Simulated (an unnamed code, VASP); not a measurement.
# SnCl2: VASP beside the unnamed code

Wanted: the spread between two codes on one cell, functional and k mesh. The cell is taken from a series of runs on this material, whose earlier steps may have relaxed, scaled, displaced or heated it; both programs get it as it stands.

Main program and level: unnamed code; plane waves, with VASP 6.6.1 beside it; PBE.

## (1) Starting point

The cell holds 3 atoms: 1 Sn and 2 Cl. Its edges and angles: a = 4.297 Å, b = 4.297 Å, c = 29.200 Å, α = 90.0°, β = 90.0°, γ = 120.0°. Vacuum lies along c.

As a file:

```
Sn Cl
1.0
     4.29671    0.00000    0.00000
    -2.14836    3.72106    0.00000
     0.00000    0.00000   29.20000
Sn Cl
1 2
Direct
  0.00000 0.00000 0.34247
  0.33333 0.66667 0.39340
  0.66667 0.33333 0.29153
```

## (2) VASP: zone-centre phonons, PBE

Second derivatives magnify differences that forces hide, and they need a tight electronic threshold.

Lines of VASP's logs that name or quote its potential files are left out.

File INCAR:

```
SYSTEM = SnCl2
PREC = Accurate
ENCUT = 500
EDIFF = 1E-08
NELM = 120
ISMEAR = 0
SIGMA = 0.01
LREAL = .FALSE.
ALGO = Normal
GGA = PE
NBANDS = 20
LORBIT = 11
LWAVE = .FALSE.
LCHARG = .FALSE.
ISIF = 2
LDIPOL = .TRUE.
IDIPOL = 3
DIPOL = 0.5 0.5 0.342
LVHAR = .TRUE.
IBRION = 8
LASPH = .TRUE.
GGA_COMPAT = .FALSE.
EFERMI = MIDGAP
NELMDL = -8
KPAR = 2
```

File POSCAR:

```
SnCl2
1.0
    4.2967131704      0.0000000000      0.0000000000
   -2.1483565852      3.7210627583      0.0000000000
    0.0000000000      0.0000000000     29.2000000000
Sn Cl
1 2
Direct
    0.0000000000      0.0000000000      0.3424657534
    0.3333333333      0.6666666667      0.3934003927
    0.6666666667      0.3333333333      0.2915311141
```

File KPOINTS:

```
Automatic mesh
0
Gamma
9 9 1
0 0 0
```

Potentials, in the order of the species: Sn_d and Cl (PBE family, release 64).

Launch:

```console
$ mpirun -np 2 vasp_std
```

Numbers of over 12 decimals in the logs are rounded to 6 here.

The program printed:

```text
[banner, memory and clock lines left out]
running    2 mpi-ranks, on    1 nodes
 distrk:  each k-point on    1 cores,    2 groups
 distr:  one band on    1 cores,    1 groups

 POSCAR found type information on POSCAR SnCl
 POSCAR found :  2 types and       3 ions
 LDA part: xc-table for (Slater+PW92), standard interpolation
 POSCAR, INCAR and KPOINTS ok, starting setup
 FFT: planning ... GRIDC
 FFT: planning ... GRID_SOFT
 FFT: planning ... GRID
 WAVECAR not read
 entering main loop
       N       E                     dE             d eps       ncg     rms          rms(c)
DAV:   1     0.210623338796E+03    0.21062E+03   -0.10481E+04   576   0.979E+02
DAV:   2     0.270991932362E+02   -0.18352E+03   -0.17846E+03   664   0.216E+02
DAV:   3    -0.957339935895E+01   -0.36673E+02   -0.36467E+02   620   0.986E+01
DAV:   4    -0.109987626350E+02   -0.14254E+01   -0.14206E+01   564   0.260E+01
DAV:   5    -0.110333969649E+02   -0.34634E-01   -0.34627E-01   636   0.433E+00
DAV:   6    -0.110346091255E+02   -0.12122E-02   -0.12122E-02   612   0.805E-01
DAV:   7    -0.110346843610E+02   -0.75236E-04   -0.75235E-04   724   0.178E-01
DAV:   8    -0.110346847598E+02   -0.39885E-06   -0.39868E-06   624   0.133E-02    0.503E+00
DAV:   9    -0.104508235977E+02    0.58386E+00   -0.15944E+00   708   0.739E+00    0.310E+00
DAV:  10    -0.104327042597E+02    0.18119E-01   -0.27601E-01   552   0.248E+00    0.161E+00
DAV:  11    -0.104377624460E+02   -0.50582E-02   -0.30750E-02   536   0.146E+00    0.165E-01
DAV:  12    -0.104382171872E+02   -0.45474E-03   -0.29097E-03   632   0.350E-01    0.119E-01
DAV:  13    -0.104387775816E+02   -0.56039E-03   -0.49504E-04   544   0.116E-01    0.652E-02
DAV:  14    -0.104393077143E+02   -0.53013E-03   -0.28548E-04   540   0.948E-02    0.134E-02
[...]
DAV:  22    -0.104398696801E+02   -0.12690E-05   -0.10791E-07   472   0.162E-03    0.632E-04
DAV:  23    -0.104398700758E+02   -0.39561E-06   -0.29225E-08   484   0.734E-04    0.506E-04
DAV:  24    -0.104398703927E+02   -0.31699E-06   -0.88048E-09   436   0.617E-04    0.146E-04
DAV:  25    -0.104398707729E+02   -0.38017E-06   -0.48365E-09   396   0.319E-04    0.160E-04
DAV:  26    -0.104398709570E+02   -0.18405E-06   -0.46884E-10   444   0.185E-04    0.853E-05
DAV:  27    -0.104398710308E+02   -0.73853E-07    0.92573E-10   416   0.126E-04    0.258E-05
DAV:  28    -0.104398710706E+02   -0.39797E-07    0.12072E-09   404   0.870E-05    0.229E-05
DAV:  29    -0.104398710798E+02   -0.92332E-08    0.13503E-09   360   0.378E-05
   1 F= -.10439871E+02 E0= -.10439871E+02  d E =0.000000E+00
 Linear response reoptimize wavefunctions to high precision
DAV:   1    -0.104398710851E+02   -0.53001E-08    0.13927E-09   380   0.327E-05
DAV:   2    -0.104398710853E+02   -0.11460E-09    0.14198E-09   360   0.104E-05
DAV:   3    -0.104398710852E+02    0.85493E-10    0.14225E-09   328   0.526E-06
 Linear response DOF=           4
 Linear response progress:
  Degree of freedom:   1/  4
       N       E                     dE             d eps       ncg     rms          rms(c)
RMM:   1    -0.213941105543E+00   -0.21394E+00    0.12324E-01  1238   0.890E+00
RMM:   2    -0.217869968991E+00   -0.39289E-02   -0.15300E-02  1792   0.781E-01    0.800E-02
RMM:   3    -0.217550748453E+00    0.31922E-03   -0.14204E-03  1886   0.236E-01    0.426E-02
RMM:   4    -0.217193658308E+00    0.35709E-03   -0.16374E-04  1901   0.839E-02    0.170E-02
RMM:   5    -0.217088075740E+00    0.10558E-03   -0.23745E-05  1916   0.342E-02    0.574E-03
RMM:   6    -0.217100233331E+00   -0.12158E-04   -0.35463E-06  1972   0.129E-02    0.242E-03
RMM:   7    -0.217112066351E+00   -0.11833E-04   -0.78704E-07  2065   0.551E-03    0.979E-04
RMM:   8    -0.217108676112E+00    0.33902E-05   -0.19693E-07  2010   0.282E-03    0.103E-04
RMM:   9    -0.217109481067E+00   -0.80496E-06   -0.97685E-08  2181   0.119E-03    0.480E-05
RMM:  10    -0.217110032469E+00   -0.55140E-06   -0.39780E-08  2100   0.576E-04    0.269E-05
RMM:  11    -0.217110185493E+00   -0.15302E-06   -0.15708E-08  2133   0.295E-04    0.119E-05
RMM:  12    -0.217110201989E+00   -0.16496E-07   -0.91981E-09  2147   0.150E-04    0.413E-06
RMM:  13    -0.217110232592E+00   -0.30603E-07   -0.26652E-08  2097   0.789E-05    0.274E-06
RMM:  14    -0.217110215115E+00    0.17477E-07   -0.76422E-09  2178   0.450E-05    0.216E-06
RMM:  15    -0.217110209939E+00    0.51761E-08   -0.95435E-09  2034   0.258E-05    0.378E-06
 first order change of Fermi-energy   0.96233E-05
 force on displaced ion       1 direction 1 :  -0.157   0.000   0.000
 Linear response progress:
  Degree of freedom:   2/  4
       N       E                     dE             d eps       ncg     rms          rms(c)
RMM:   1    -0.247576891039E+00   -0.24758E+00    0.35431E-01   698   0.990E+00
RMM:   2    -0.239508253664E+00    0.80686E-02   -0.29698E-02   927   0.110E+00    0.303E-01
RMM:   3    -0.228253255206E+00    0.11255E-01   -0.95175E-03   935   0.515E-01    0.169E-01
RMM:   4    -0.227510182523E+00    0.74307E-03   -0.15613E-03  1043   0.188E-01    0.104E-01
RMM:   5    -0.227374846680E+00    0.13534E-03   -0.10141E-03  1003   0.125E-01    0.445E-02
RMM:   6    -0.227611002199E+00   -0.23616E-03   -0.18672E-04  1044   0.619E-02    0.277E-02
RMM:   7    -0.227907136420E+00   -0.29613E-03   -0.66844E-05   969   0.397E-02    0.786E-03
RMM:   8    -0.228002629897E+00   -0.95493E-04   -0.47115E-05   990   0.236E-02    0.533E-03
RMM:   9    -0.228060686728E+00   -0.58057E-04   -0.16963E-05  1049   0.118E-02    0.208E-03
RMM:  10    -0.228100249514E+00   -0.39563E-04   -0.91092E-06  1000   0.757E-03    0.118E-03
RMM:  11    -0.228120014038E+00   -0.19765E-04   -0.98986E-06   973   0.622E-03    0.591E-04
RMM:  12    -0.228119374760E+00    0.63928E-06   -0.40980E-06  1029   0.357E-03    0.311E-04
RMM:  13    -0.228117997641E+00    0.13771E-05   -0.11556E-06  1031   0.172E-03    0.225E-04
RMM:  14    -0.228114595300E+00    0.34023E-05   -0.15161E-06   993   0.132E-03    0.161E-04
RMM:  15    -0.228113026648E+00    0.15687E-05   -0.31491E-08  1041   0.621E-04    0.121E-04
RMM:  16    -0.228111175933E+00    0.18507E-05    0.21190E-07  1019   0.371E-04    0.444E-05
RMM:  17    -0.228109969372E+00    0.12066E-05   -0.35648E-08  1006   0.193E-04    0.288E-05
RMM:  18    -0.228109354751E+00    0.61462E-06    0.56462E-08  1027   0.112E-04    0.173E-05
RMM:  19    -0.228109095151E+00    0.25960E-06    0.76519E-09   964   0.752E-05    0.536E-06
RMM:  20    -0.228109034545E+00    0.60607E-07   -0.11257E-09  1022   0.321E-05    0.232E-06
RMM:  21    -0.228109019757E+00    0.14787E-07   -0.63634E-09   954   0.213E-05    0.182E-06
RMM:  22    -0.228109021083E+00   -0.13252E-08    0.95431E-09   977   0.959E-06    0.474E-07
 first order change of Fermi-energy   0.28581E+00
 force on displaced ion       1 direction 3 :   0.000  -0.000   3.165
 Linear response progress:
  Degree of freedom:   3/  4
       N       E                     dE             d eps       ncg     rms          rms(c)
RMM:   1    -0.191310598771E+00   -0.19131E+00    0.33954E-02  3739   0.225E+00
RMM:   2    -0.191254353877E+00    0.56245E-04   -0.27085E-03  3103   0.403E-01    0.776E-02
RMM:   3    -0.191679588496E+00   -0.42523E-03   -0.17910E-04  2955   0.122E-01    0.356E-02
RMM:   4    -0.192059623113E+00   -0.38003E-03   -0.12221E-04  2848   0.679E-02    0.999E-03
RMM:   5    -0.192102273864E+00   -0.42651E-04   -0.27319E-05  3237   0.334E-02    0.470E-03
RMM:   6    -0.192087690245E+00    0.14584E-04   -0.43805E-06  3213   0.105E-02    0.171E-03
RMM:   7    -0.192096163004E+00   -0.84728E-05   -0.11933E-06  3180   0.524E-03    0.564E-04
RMM:   8    -0.192097937021E+00   -0.17740E-05   -0.71219E-07  3309   0.994E-04    0.311E-04
RMM:   9    -0.192095691693E+00    0.22453E-05    0.29570E-06  3297   0.431E-04    0.916E-05
RMM:  10    -0.192095650161E+00    0.41532E-07   -0.19602E-06  3391   0.166E-04    0.230E-05
RMM:  11    -0.192095921307E+00   -0.27115E-06    0.13293E-07  3400   0.742E-05    0.905E-06
RMM:  12    -0.192095804788E+00    0.11652E-06    0.25480E-07  3380   0.432E-05    0.219E-06
RMM:  13    -0.192095808447E+00   -0.36591E-08   -0.11074E-07  3500   0.225E-05    0.124E-06
RMM:  14    -0.192095826122E+00   -0.17675E-07   -0.12917E-08  2957   0.976E-06    0.235E-07
RMM:  15    -0.192095828741E+00   -0.26186E-08    0.18321E-08  2453   0.440E-06    0.155E-07
 first order change of Fermi-energy   0.23869E-04
 force on displaced ion       2 direction 1 :  -1.294   0.000   0.001
 Linear response progress:
  Degree of freedom:   4/  4
       N       E                     dE             d eps       ncg     rms          rms(c)
RMM:   1    -0.235920554818E+00   -0.23592E+00   -0.90173E-02  1105   0.229E+00
RMM:   2    -0.216341272635E+00    0.19579E-01   -0.10786E-02   950   0.545E-01    0.155E-01
RMM:   3    -0.215471622035E+00    0.86965E-03   -0.16563E-03   914   0.222E-01    0.557E-02
RMM:   4    -0.215544588424E+00   -0.72966E-04   -0.27451E-04   983   0.987E-02    0.264E-02
RMM:   5    -0.215677003792E+00   -0.13242E-03   -0.62635E-05   954   0.418E-02    0.130E-02
RMM:   6    -0.215797460480E+00   -0.12046E-03   -0.18343E-05   950   0.272E-02    0.696E-03
RMM:   7    -0.215877107474E+00   -0.79647E-04   -0.62977E-06   948   0.130E-02    0.205E-03
RMM:   8    -0.215905910478E+00   -0.28803E-04   -0.73540E-07   967   0.543E-03    0.123E-03
RMM:   9    -0.215944034557E+00   -0.38124E-04   -0.19410E-06   933   0.405E-03    0.755E-04
RMM:  10    -0.215945141729E+00   -0.11072E-05    0.19128E-06   962   0.120E-03    0.396E-04
RMM:  11    -0.215959571596E+00   -0.14430E-04    0.15366E-06   966   0.179E-03    0.189E-04
RMM:  12    -0.215963075228E+00   -0.35036E-05    0.12583E-06   996   0.926E-04    0.117E-04
RMM:  13    -0.215962325580E+00    0.74965E-06   -0.40263E-07   986   0.796E-04    0.743E-05
RMM:  14    -0.215961540909E+00    0.78467E-06   -0.19408E-06  1011   0.280E-04    0.592E-05
[...]
RMM:  18    -0.215957804494E+00    0.30005E-06   -0.29265E-08   921   0.503E-05    0.793E-06
RMM:  19    -0.215957604143E+00    0.20035E-06   -0.10893E-07   895   0.419E-05    0.293E-06
RMM:  20    -0.215957616354E+00   -0.12211E-07    0.21058E-08   927   0.157E-05    0.113E-06
RMM:  21    -0.215957650504E+00   -0.34150E-07   -0.50557E-09   898   0.919E-06    0.850E-07
RMM:  22    -0.215957699875E+00   -0.49370E-07    0.13836E-08   867   0.860E-06    0.742E-07
RMM:  23    -0.215957730400E+00   -0.30525E-07   -0.25845E-08   892   0.542E-06    0.376E-07
RMM:  24    -0.215957752835E+00   -0.22435E-07   -0.31571E-09   848   0.401E-06    0.261E-07
RMM:  25    -0.215957760092E+00   -0.72574E-08    0.39529E-09   614   0.307E-06    0.810E-08
 first order change of Fermi-energy  -0.76735E+00
 force on displaced ion       2 direction 3 :  -0.000   0.000  -5.699
 Linear response finished
```

From OUTCAR (step 2):

```text
ion  position               nearest neighbor table
   1  0.000  0.000  0.342-   3 2.89   2 2.89   3 2.89   2 2.89   3 2.89   2 2.89
   2  0.333  0.667  0.393-   1 2.89   1 2.89   1 2.89
   3  0.667  0.333  0.292-   1 2.89   1 2.89   1 2.89

  LATTYP: Found a hexagonal cell.
 ALAT       =     4.2967131704
 C/A-ratio  =     6.7958923116

 Subroutine GETGRP returns: Found 12 space group operations
 (whereof  6 operations were pure point group operations)

The static configuration has the point symmetry C_3v.
 The point group associated with its full space group is D_3d.

 Found     12 irreducible k-points:

   k-points           NKPTS =     12   k-points in BZ     NKDIM =     12   number of bands    NBANDS=     20

   dimension x,y,z NGX =    32 NGY =   32 NGZ =  216
   dimension x,y,z NGXF=    64 NGYF=   64 NGZF=  432

   ENCUT  =  500.0 eV  36.75 Ry    6.06 a.u.   7.83  7.83 53.24*2*pi/ulx,y,z

   NELECT =      28.0000    total number of electrons

 k-points in reciprocal lattice and weights: Automatic mesh
   0.00000000  0.00000000  0.00000000       0.012
   0.11111111  0.00000000  0.00000000       0.074
   0.22222222  0.00000000  0.00000000       0.074
   0.33333333  0.00000000  0.00000000       0.074
   0.44444444  0.00000000  0.00000000       0.074
   0.11111111  0.11111111  0.00000000       0.074
   0.22222222  0.11111111  0.00000000       0.148
   0.33333333  0.11111111  0.00000000       0.148
   0.44444444  0.11111111  0.00000000       0.074
   0.22222222  0.22222222  0.00000000       0.074
   0.33333333  0.22222222  0.00000000       0.148
   0.33333333  0.33333333  0.00000000       0.025

 dipolmoment           0.000000      0.000000     -0.000000 electrons x Angstroem

 average (electrostatic) potential at core
       1-111.3634       2 -99.5602       3 -99.5602

  Total       -0.0371197     -0.0371197     -0.0346711      0.0000000      0.0000000      0.0000000
  in kB       -0.1273879     -0.1273879     -0.1189851      0.0000000      0.0000000      0.0000000
  external PRESSURE =      -0.1245870 kB  Pullay stress =       0.0000000 kB

  energy-cutoff  :      500.00
  volume of cell :      466.86
      direct lattice vectors                 reciprocal lattice vectors
     4.296713170  0.000000000  0.000000000     0.232736038  0.134370214  0.000000000
    -2.148356585  3.721062758  0.000000000     0.000000000  0.268740428  0.000000000
     0.000000000  0.000000000 29.200000000     0.000000000  0.000000000  0.034246575

 POSITION                                       TOTAL-FORCE (eV/Angst)
 -----------------------------------------------------------------------------------
      0.00000      0.00000     10.00000        -0.000000      0.000000      0.000000
     -0.00000      2.48071     11.48729         0.000000      0.000000      0.001886
      2.14836      1.24035      8.51271        -0.000000     -0.000000     -0.001886
 -----------------------------------------------------------------------------------
    total drift:                               -0.000000     -0.000000     -0.000033

 Eigenvectors and eigenvalues of the dynamical matrix
 ----------------------------------------------------

   1 f  =    7.626097 THz    47.916183 2PiTHz  254.379226 cm-1    31.538990 meV
             X         Y         Z           dx          dy          dz
      0.000000  0.000000 10.000000    -0.000000   -0.000000   -0.248740
     -0.000000  2.480709 11.487291    -0.000000    0.000000    0.684883
      2.148357  1.240354  8.512709     0.000000    0.000000    0.684883

   2 f  =    4.967781 THz    31.213491 2PiTHz  165.707350 cm-1    20.545084 meV
             X         Y         Z           dx          dy          dz
      0.000000  0.000000 10.000000     0.000000    0.000000   -0.000000
     -0.000000  2.480709 11.487291     0.000000    0.000000   -0.707107
      2.148357  1.240354  8.512709    -0.000000   -0.000000    0.707107

   3 f  =    4.129760 THz    25.948048 2PiTHz  137.753970 cm-1    17.079308 meV
             X         Y         Z           dx          dy          dz
      0.000000  0.000000 10.000000    -0.000000   -0.000000   -0.000000
     -0.000000  2.480709 11.487291     0.707107    0.000002    0.000000
      2.148357  1.240354  8.512709    -0.707107   -0.000002   -0.000000

   4 f  =    4.129760 THz    25.948048 2PiTHz  137.753970 cm-1    17.079308 meV
             X         Y         Z           dx          dy          dz
      0.000000  0.000000 10.000000    -0.000000   -0.000000    0.000000
     -0.000000  2.480709 11.487291     0.000002   -0.707107   -0.000000
      2.148357  1.240354  8.512709    -0.000002    0.707107    0.000000

   5 f  =    1.054957 THz     6.628493 2PiTHz   35.189593 cm-1     4.362951 meV
             X         Y         Z           dx          dy          dz
      0.000000  0.000000 10.000000     0.543338   -0.000000   -0.000000
     -0.000000  2.480709 11.487291    -0.593626    0.000000   -0.000000
      2.148357  1.240354  8.512709    -0.593626    0.000000   -0.000000

   6 f  =    1.054957 THz     6.628493 2PiTHz   35.189593 cm-1     4.362951 meV
             X         Y         Z           dx          dy          dz
      0.000000  0.000000 10.000000    -0.000000   -0.543338    0.000000
     -0.000000  2.480709 11.487291     0.000000    0.593626    0.000000
      2.148357  1.240354  8.512709     0.000000    0.593626    0.000000

   7 f/i=    0.088358 THz     0.555169 2PiTHz    2.947299 cm-1     0.365418 meV
             X         Y         Z           dx          dy          dz
      0.000000  0.000000 10.000000     0.001753    0.839512    0.000000
     -0.000000  2.480709 11.487291     0.000802    0.384197    0.000000
      2.148357  1.240354  8.512709     0.000802    0.384197    0.000000

   8 f/i=    0.088358 THz     0.555169 2PiTHz    2.947299 cm-1     0.365418 meV
             X         Y         Z           dx          dy          dz
      0.000000  0.000000 10.000000    -0.839512    0.001753   -0.000000
     -0.000000  2.480709 11.487291    -0.384197    0.000802   -0.000000
      2.148357  1.240354  8.512709    -0.384197    0.000802   -0.000000

   9 f/i=    3.283658 THz    20.631832 2PiTHz  109.531040 cm-1    13.580112 meV
             X         Y         Z           dx          dy          dz
      0.000000  0.000000 10.000000    -0.000000   -0.000000    0.968570
     -0.000000  2.480709 11.487291    -0.000000   -0.000000    0.175886
      2.148357  1.240354  8.512709    -0.000000   -0.000000    0.175886

 ELASTIC MODULI CONTR FROM IONIC RELAXATION (kBar)
 Direction    XX          YY          ZZ          XY          YZ          ZX
 --------------------------------------------------------------------------------
 XX        -137.7639   -117.7616   -133.5468     -0.0000     20.9045      0.0000
 YY        -117.7616   -137.7639   -133.5468     -0.0000    -20.9045      0.0000
 ZZ        -133.5468   -133.5468   -139.5926     -0.0000     -0.0000      0.0000
 XY          -0.0000     -0.0000     -0.0000    -10.0012     -0.0000     18.2962
 YZ          20.9045    -20.9045     -0.0000     -0.0000    -43.6949      0.0000
 ZX           0.0000      0.0000      0.0000     18.2962      0.0000    -33.4712
 --------------------------------------------------------------------------------

 vacuum level on the upper side and lower side of the slab         1.649         1.649
```

The gap is read on the k-mesh alone, so it is an upper bound where the band edges lie off the mesh. Energies printed during the response cycles are not total energies of the cell.

## Rerun: the dipole correction in a response run

The input of VASP's phonon run in step 2 combines linear response (IBRION = 8) with the dipole correction (LDIPOL). VASP doesn't warn of that, but in this version the combination can spoil the modes that move atoms along the normal. The modes show it: a free slab can be moved in any direction at no cost, so three of them must be zero, yet only two lie within 10 cm⁻¹ of zero.

The rerun leaves the dipole correction out. Changes to INCAR:

```diff
-LDIPOL = .TRUE.
-IDIPOL = 3
-DIPOL = 0.5 0.5 0.342
-LVHAR = .TRUE.
-KPAR = 2
+KPAR = 4
```

KPAR shares the k points among the ranks. The runs of the test:

| run | LDIPOL |
| --- | --- |
| first run | on |
| rerun | off |
| finite displacements | on |

The modes in cm⁻¹, with imaginary ones negative and each column sorted, so that a row need not be the same vibration throughout:

| no. | first run | rerun | finite displacements |
| --- | --- | --- | --- |
| 1 | -109.5 | -3.0 | -2.6 |
| 2 | -2.9 | -3.0 | -2.6 |
| 3 | -2.9 | -0.1 | -0.1 |
| 4 | 35.2 | 35.2 | 34.7 |
| 5 | 35.2 | 35.2 | 34.7 |
| 6 | 137.8 | 137.8 | 137.6 |
| 7 | 137.8 | 137.8 | 137.6 |
| 8 | 165.7 | 165.2 | 165.1 |
| 9 | 254.4 | 193.5 | 195.2 |

Finite displacements (IBRION = 6) are an independent check, and do work with the dipole correction. Row by row, the rerun and that check differ by at most 1.7 cm⁻¹. The first run was on 2 MPI ranks of AMD EPYC 9R14 (Zen 4), shared host. The new runs used another build of VASP 6.6.1, on 4 MPI ranks of AMD EPYC (Zen 3) in a virtual machine, shared host.

Row by row, the first run and the rerun differ most at no. 1 (-109.5 against -3.0 cm⁻¹) and no. 9 (254.4 against 193.5 cm⁻¹). These values supersede the first ones. Other numbers and conclusions above still rest on the first settings, and may be off too.

(Part 1 of 2 ends here.)

[Lines on the potential files, build, host, timing and source positions are cut from VASP's logs without a mark.]

[Logs are printed without paths, hosts, clocks, repeated set-up lines and the standing remarks that a program may print on its own settings, such as how far it seeks lower states.]

[Hosts, paths, dates, database ids (printed as entryN), source tags and the programs' standing remarks are cut or masked in the printed files.]

[VASP runs that did not converge can be left out without a line of their own.]
